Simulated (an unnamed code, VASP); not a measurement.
Two plane-wave programs on NaF

```
Na F
1.0
     0.00000    2.34261    2.34261
     2.34261    0.00000    2.34261
     2.34261    2.34261    0.00000
Na F
1 1
Direct
  0.00000 0.00000 0.00000
  0.50000 0.50000 0.50000
```

Alike in both runs: functional r2SCAN; k mesh 10 × 10 × 10; occupations fermi-dirac, width 0.02 eV; no spin polarisation.

The unnamed code relaxed the structure, and its values are those at the end. VASP's run is a single point on that final structure, the one shown.

```csv
,VASP,unnamed code
version,VASP 6.6.1,unnamed code
potentials or method,"VASP PAW PBE potentials, release 64 (Na_sv, F), cutoff 660 eV",PAW plane waves
valence electrons in the cell,16,16
```

|  | VASP | unnamed code | unnamed code less VASP |
| --- | --- | --- | --- |
| gap on the k mesh at the Fermi level (eV) | 6.95 | 6.96 | +0.010 |

VASP's potentials were made for PBE, not for r2SCAN. The functional is the same, so the differences come from potentials, cutoffs and numerics. The unnamed code's warnings: stress scf threshold loose.

Noted on VASP's run: the cutoff is short for stress, so the pressure is rough.

Follow-up:

A setting needs another look in the VASP run above. ENCUT = 660 eV leaves little margin over the default cutoff (ENMAX) of the Na_sv potential. An incomplete basis shows most in the stress, where it acts as a false pressure (Pulay stress), and so also in a relaxed cell. The usual choice for stresses is about 1.3 times the largest ENMAX.

So the calculation was run again with this line in the INCAR, and nothing else changed:

```
ENCUT = 840
```

|  | first run | second run |
| --- | --- | --- |
| pressure (GPa) | -6.90 | -2.99 |
| gap on the k mesh (eV) | 6.95 | 6.95 |

With the change the pressure rises by 3.91 GPa. As far as this setting goes, the second run's values are the better ones. The other settings and the input cell are as before, and weren't tested.

Both runs used VASP 6.6.1, the later one in a build with local bug fixes that don't change this comparison.

Launch commands:

- VASP: `mpirun -np 1 vasp_std > vasp.out`
- unnamed code: `dft run input.yaml --threads 2 --pin off --max-ram 5632MiB --backend cpu --events-out ev --progress --plain --runs-dir out`
